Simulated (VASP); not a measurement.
# Au: a series in biaxial strain in the (111) plane

How do stress and energy of Au follow biaxial strain in the (111) plane?

Main program and level: VASP 6.6.1; PBEsol; plane waves and PAW (Au), in the first sound run; inputs show where later runs differ.

## (1) The structure

The structure is cubic, space group Fm-3m (No. 225). Conventional cell: a = 4.080 Å, b = 4.080 Å, c = 4.080 Å, α = 90.00°, β = 90.00°, γ = 90.00°. Nearest to Au lie 12 Au at 2.88 Å.

As a file:

```cif
data_structure
_symmetry_space_group_name_H-M 'P 1'
_symmetry_Int_Tables_number 1
_cell_length_a 2.8850
_cell_length_b 2.8850
_cell_length_c 2.8850
_cell_angle_alpha 60.000
_cell_angle_beta 60.000
_cell_angle_gamma 60.000
_cell_volume 16.98
loop_
_atom_site_label
_atom_site_type_symbol
_atom_site_fract_x
_atom_site_fract_y
_atom_site_fract_z
_atom_site_occupancy
Au1 Au 0.00000 0.00000 0.00000 1
```

## (2) Relax the crystal, PBEsol

The series starts from the cell that this level prefers, so that zero strain is near zero stress.

Level: PBEsol; plane waves and PAW (Au).

INCAR

```
SYSTEM = Au
PREC = Accurate
ENCUT = 450
EDIFF = 1E-07
NELM = 120
ISMEAR = 1
SIGMA = 0.15
LREAL = .FALSE.
ALGO = Normal
GGA = PS
NBANDS = 11
LASPH = .TRUE.
LORBIT = 11
LWAVE = .FALSE.
LCHARG = .FALSE.
KPAR = 8
IBRION = 2
NSW = 40
ISIF = 3
EDIFFG = -0.005
POTIM = 0.4
```

POSCAR

```
Au
1.0
    0.0000000000      2.0400000000      2.0400000000
    2.0400000000      0.0000000000      2.0400000000
    2.0400000000      2.0400000000      0.0000000000
Au
1
Direct
    0.0000000000      0.0000000000      0.0000000000
```

KPOINTS

```
Automatic mesh
0
Gamma
25 25 25
0 0 0
```

Potentials, in the order of the species: Au (PBE family, release 64).

Launch:

```console
$ mpirun -np 8 vasp_std
```

Log:

```text
[banner, memory and clock lines left out]
running    8 mpi-ranks, on    1 nodes
[...]
|                                                                             |
|           W    W    AA    RRRRR   N    N  II  N    N   GGGG   !!!           |
|           W    W   A  A   R    R  NN   N  II  NN   N  G    G  !!!           |
|           W    W  A    A  R    R  N N  N  II  N N  N  G       !!!           |
|           W WW W  AAAAAA  RRRRR   N  N N  II  N  N N  G  GGG   !            |
|           WW  WW  A    A  R   R   N   NN  II  N   NN  G    G                |
|           W    W  A    A  R    R  N    N  II  N    N   GGGG   !!!           |
|                                                                             |
|     For optimal performance we recommend to set                             |
|       NCORE = 2 up to number-of-cores-per-socket                            |
|     NCORE specifies how many cores store one orbital (NPAR=cpu/NCORE).      |
|     This setting can greatly improve the performance of VASP for DFT.       |
[...]
DAV:   2    -0.392253276405E+01    0.35340E-03   -0.10706E-03 10385   0.274E-01    0.480E-02
DAV:   3    -0.392251600999E+01    0.16754E-04   -0.64141E-05 11351   0.650E-02    0.347E-02
DAV:   4    -0.392251432790E+01    0.16821E-05   -0.25816E-06 10700   0.117E-02    0.760E-04
DAV:   5    -0.392251428037E+01    0.47532E-07   -0.43753E-08  8373   0.184E-03
   2 F= -.39225143E+01 E0= -.39222491E+01  d E =0.254029E-05
 trial-energy change:    0.000003  1 .order    0.000001   -0.000026    0.000029
 step:   0.4429(harm=  0.4753)  dis= 0.00000  next Energy=    -3.922522 (dE=-0.564E-05)
[...]
N       E                     dE             d eps       ncg     rms          rms(c)
DAV:   1    -0.392263721498E+01   -0.12289E-03   -0.21182E-03 10472   0.450E-01    0.638E-02
DAV:   2    -0.392252546411E+01    0.11175E-03   -0.33218E-04 10346   0.153E-01    0.265E-02
DAV:   3    -0.392252149320E+01    0.39709E-05   -0.19923E-05 11351   0.362E-02    0.192E-02
DAV:   4    -0.392252242190E+01   -0.92870E-06   -0.81406E-07 10673   0.655E-03    0.589E-04
DAV:   5    -0.392252244419E+01   -0.22291E-07   -0.13026E-08  5920   0.103E-03
   3 F= -.39225224E+01 E0= -.39222574E+01  d E =-.562353E-05
[...]
reached required accuracy - stopping structural energy minimisation
```

The job ended after 9 s (8 MPI ranks of Intel Xeon 6975P-C (Granite Rapids), shared host; peak memory 1.4 GiB).

The logs omit lines about the potential files and the build; timing stands in the text.

OUTCAR, selected parts (step 2):

```text
  Total        0.0004655      0.0004655      0.0004655     -0.0000000     -0.0000000     -0.0000000
  in kB        0.0438886      0.0438886      0.0438886     -0.0000000     -0.0000000     -0.0000000
  external PRESSURE =       0.0438886 kB  Pullay stress =       0.0000000 kB

 POSITION                                       TOTAL-FORCE (eV/Angst)
 -----------------------------------------------------------------------------------
      0.00000      0.00000      0.00000         0.000000      0.000000      0.000000
 -----------------------------------------------------------------------------------
    total drift:                                0.000000      0.000000      0.000000

  FREE ENERGIE OF THE ION-ELECTRON SYSTEM (eV)
  ---------------------------------------------------
  free  energy   TOTEN  =        -3.9225224442 eV

  energy  without entropy=       -3.9217273510  energy(sigma->0) =       -3.92225741

 reached required accuracy - stopping structural energy minimisation

[... 3 further parts left out ...]
[key lines of the parts left out:]
E-fermi :   9.3615
```

Numbers from this step:

- energy(sigma→0) of the program: -3.9223 eV
- stress, compression positive: 0.00 along [111], 0.00 across it (mean), GPa
- volume: 16.992 Å³
- ionic steps: 3

## (3) Strain along the normal, PBEsol

One member in full: the plane is strained by 1.5 %, and the strain along the normal is moved by secant steps until the normal stress is under 0.012 GPa or five steps are spent; the atoms relax at each step.

This step took 3 runs, each at a new trial strain with the atoms of the one before; the last is shown.

Level: PBEsol; plane waves and PAW (Au).

INCAR: that of step 2 with these lines changed.

```diff
@@ -15,7 +15,7 @@
 LCHARG = .FALSE.
-KPAR = 8
-IBRION = 2
-NSW = 40
-ISIF = 3
-EDIFFG = -0.005
-POTIM = 0.4
+KPAR = 2
+IBRION = 1
+NSW = 25
+ISIF = 2
+EDIFFG = -0.004
+POTIM = 0.3
```

POSCAR

```
Au
1.0
   -0.0501526880      2.0209769510      2.0209769510
    2.0209769510     -0.0501526880      2.0209769510
    2.0209769510      2.0209769510     -0.0501526880
Au
1
Direct
    0.0000000000      0.0000000000      0.0000000000
```

KPOINTS is that of step 2.

Launch:

```console
$ mpirun -np 2 vasp_std
```

Log:

```text
[banner, memory and clock lines left out]
running    2 mpi-ranks, on    1 nodes
[...]
[... a notice as in an earlier step ...]

 LDA part: xc-table for (Slater+PW92), standard interpolation
 POSCAR, INCAR and KPOINTS ok, starting setup
[...]
entering main loop
       N       E                     dE             d eps       ncg     rms          rms(c)
DAV:   1     0.408049600730E+02    0.40805E+02   -0.51823E+03 35393   0.784E+02
DAV:   2    -0.374484656989E+01   -0.44550E+02   -0.41867E+02 36370   0.177E+02
DAV:   3    -0.425865374400E+01   -0.51381E+00   -0.51300E+00 37355   0.185E+01
DAV:   4    -0.426031093499E+01   -0.16572E-02   -0.16571E-02 36398   0.122E+00
[...]
DAV:   9    -0.392073008447E+01    0.12858E-04   -0.81632E-06 36578   0.273E-02    0.118E-02
DAV:  10    -0.392073313110E+01   -0.30466E-05   -0.12111E-06 36203   0.959E-03    0.143E-03
DAV:  11    -0.392073313812E+01   -0.70168E-08   -0.51259E-08 22930   0.201E-03
   1 F= -.39207331E+01 E0= -.39207695E+01  d E =-.392073E+01
 BRION: g(F)=  0.121E-63 g(S)=  0.000E+00
 reached required accuracy - stopping structural energy minimisation
```

It took 35 s on 2 MPI ranks; peak memory 0.62 GiB; 67 s of CPU time.

OUTCAR, selected parts (step 3):

```text
  Total       -0.1111161     -0.1111161     -0.1111161      0.0560913      0.0560913      0.0560913
  in kB      -10.3969066    -10.3969066    -10.3969066      5.2483463      5.2483463      5.2483463
  external PRESSURE =     -10.3969066 kB  Pullay stress =       0.0000000 kB

 POSITION                                       TOTAL-FORCE (eV/Angst)
 -----------------------------------------------------------------------------------
      0.00000      0.00000      0.00000         0.000000      0.000000      0.000000
 -----------------------------------------------------------------------------------
    total drift:                                0.000000     -0.000000     -0.000000

  FREE ENERGIE OF THE ION-ELECTRON SYSTEM (eV)
  ---------------------------------------------------
  free  energy   TOTEN  =        -3.9207331381 eV

  energy  without entropy=       -3.9208421525  energy(sigma->0) =       -3.92076948

[... 1 part as in an earlier step ...]

[... 3 further parts left out ...]
[key lines of the parts left out:]
E-fermi :   9.2008
```

Numbers from this step:

```
energy(sigma→0) of the program : -3.9208 eV
stress, compression positive   : 0.01 along [111], -1.56 across it (mean), GPa
ionic steps                    : 1
```

## (4) The whole series

The other members went through these steps as far as the tables show, with the same cutoff and, step by step, the same mesh; 26 runs are not shown. The session took 0.49 core hours (wall time by ranks) on a shared machine.

```csv
in-plane strain (%),strain along the normal (%),"in-plane stress, tension positive (GPa)","energy above the unstrained row, extrapolated to no smearing (meV/atom)"
-2.000,2.926,-3.969,5.885
-1.500,2.306,-2.488,2.445
-1.000,1.667,-1.180,0.552
-0.500,0.918,-0.299,-0.009
0,0.000,-0.007,0.000
0.500,-0.888,0.215,-0.037
1.000,-1.591,?,?
1.500,-2.187,1.565,1.491
2.000,-2.754,2.304,3.536
```

## (5) Stress from the known rows

A least-squares parabola through the 8 rows shown, with e the strain in %: stress = − 0.2269 e² + 1.423 e + 0.09266 (GPa), r.m.s. residual 0.31 GPa.

For the withheld row, e = 1, the fit gives 1.289 GPa.

## (6) Checking the prediction

The calculation gives 0.799 GPa, so the prediction is 0.490 GPa too high, within twice the residual of the fit.

A cubic through all rows gives a slope of stress over strain of 81 GPa at zero strain, with a standard error of 10 GPa, and the curvature of the energy gives 45 GPa for the same modulus. The stress scatters too much for these rows to fix the modulus or the ratio of the strains; the cause was not tested.

## (7) What came out

* error of the predicted stress: 0.490 GPa
* biaxial modulus: not fixed by these rows

In words: These are static values: temperature and zero-point motion are left out. In a metal the slopes also depend on mesh and smearing, which were held through the series.

## Going back: too coarse a k mesh for gold's stiffness

The series has a 25×25×25 mesh. That is ample for the volume, but this strain is nearly a pure shear, against which gold is soft. The stresses are then so small that the error of sampling the Fermi surface, which changes as the strain moves states across it, is as large as they are.

The reruns have denser meshes. Each takes two single points, with the unstrained crystal stretched and compressed by 1 % along the normal alone. Their stresses along and across it give the cubic crystal's bulk modulus B and its shear modulus G for that direction, and the biaxial modulus is 18BG/(3B + 4G). Changes from the first run's INCAR to the rerun's:

```diff
-KPAR = 2
-IBRION = 1
-NSW = 25
-EDIFFG = -0.004
-POTIM = 0.3
```

The rerun's KPOINTS:

```
Automatic mesh
0
Gamma
56 56 56
0 0 0
```

KPAR sets how the ranks divide the work, and VASP may round the number of bands up to suit it. Started by `mpirun -np 2 vasp_std`, the last run ends with:

```text
DAV:   9    -0.392286418678E+01    0.16213E-04   -0.93956E-06448608   0.277E-02    0.108E-02
DAV:  10    -0.392286708747E+01   -0.29007E-05   -0.11699E-06454716   0.849E-03    0.122E-03
DAV:  11    -0.392286710719E+01   -0.19723E-07   -0.65381E-08308200   0.210E-03
   1 F= -.39228671E+01 E0= -.39228548E+01  d E =-.368794E-04
```

The runs side by side (the first runs are the series' rows at ±1 %):

| run | k mesh | biaxial modulus (GPa) | ratio of the strains | wall time |
| --- | --- | --- | --- | --- |
| first runs | 25×25×25 | 99 | -1.63 | 64 s on 2 ranks, 2 runs |
| the same again | 25×25×25 | 99 | -1.63 | 82 s on 2 ranks, 2 runs |
| test | 32×32×32 | 219 | -1.17 | 2 min on 2 ranks, 2 runs |
| test | 38×38×38 | 176 | -1.33 | 4 min on 2 ranks, 2 runs |
| test | 44×44×44 | 153 | -1.42 | 6.2 min on 2 ranks, 2 runs |
| test | 50×50×50 | 146 | -1.45 | 14 min on 2 ranks, 2 runs |
| rerun | 56×56×56 | 154 | -1.41 | 26 min on 2 ranks, 2 runs |

The last three rows agree within 0.04 in the ratio of the strains and 9 GPa, so the tabulated values have converged to about that. The first runs were on 2 MPI ranks of Intel Xeon 6975P-C (Granite Rapids), shared host. The later ones used another build of VASP 6.6.1, on AMD EPYC (Zen 3 and Zen 4) in virtual machines on shared hosts, so their times compare only roughly.

The biaxial modulus goes from 99 to 154 GPa (+56.0 %) and the ratio of the strains goes from -1.63 to -1.41 (-13.3 %). The stresses and energies of the first series, and any modulus or ratio taken from them, are spoilt by the mesh and aren't gold's.

Each row was also run again on the 56×56×56 mesh, with its free strain moved until the stress in that direction was at most 0.007 GPa (24 single points, 6.4 core hours). Stresses are along the imposed strain, tension positive, and energies are above the row of zero strain:

| imposed strain (%) | free strain, first (%) | again | stress, first (GPa) | again | energy, first (meV/atom) | again |
| --- | --- | --- | --- | --- | --- | --- |
| -2.00 | 2.93 | 2.82 | -3.97 | -4.15 | 5.88 | 8.22 |
| -1.50 | 2.31 | 2.10 | -2.49 | -2.98 | 2.45 | 4.36 |
| -1.00 | 1.67 | 1.41 | -1.18 | -1.84 | 0.55 | 1.76 |
| -0.50 | 0.92 | 0.73 | -0.30 | -0.83 | -0.01 | 0.40 |
| 0.00 | 0.00 | 0.01 | -0.01 | -0.01 | 0.00 | 0.00 |
| 0.50 | -0.89 | -0.69 | 0.22 | 0.72 | -0.04 | 0.33 |
| 1.00 | -1.59 | -1.35 | 0.80 | 1.44 | 0.29 | 1.41 |
| 1.50 | -2.19 | -2.00 | 1.56 | 2.10 | 1.49 | 3.30 |
| 2.00 | -2.75 | -2.66 | 2.30 | 2.63 | 3.54 | 5.85 |

[Lines on the potential files, build, host, timing and source positions are cut from VASP's logs without a mark.]

[Logs are printed without paths, hosts, clocks, repeated set-up lines and the standing remarks that a program may print on its own settings, such as how far it seeks lower states.]

[Hosts, paths, dates, database ids (printed as entryN), source tags and the programs' standing remarks are cut or masked in the printed files.]

[In band tables of VASP the shares of atoms and orbitals are scaled to a sum of 1 inside the atoms' spheres.]
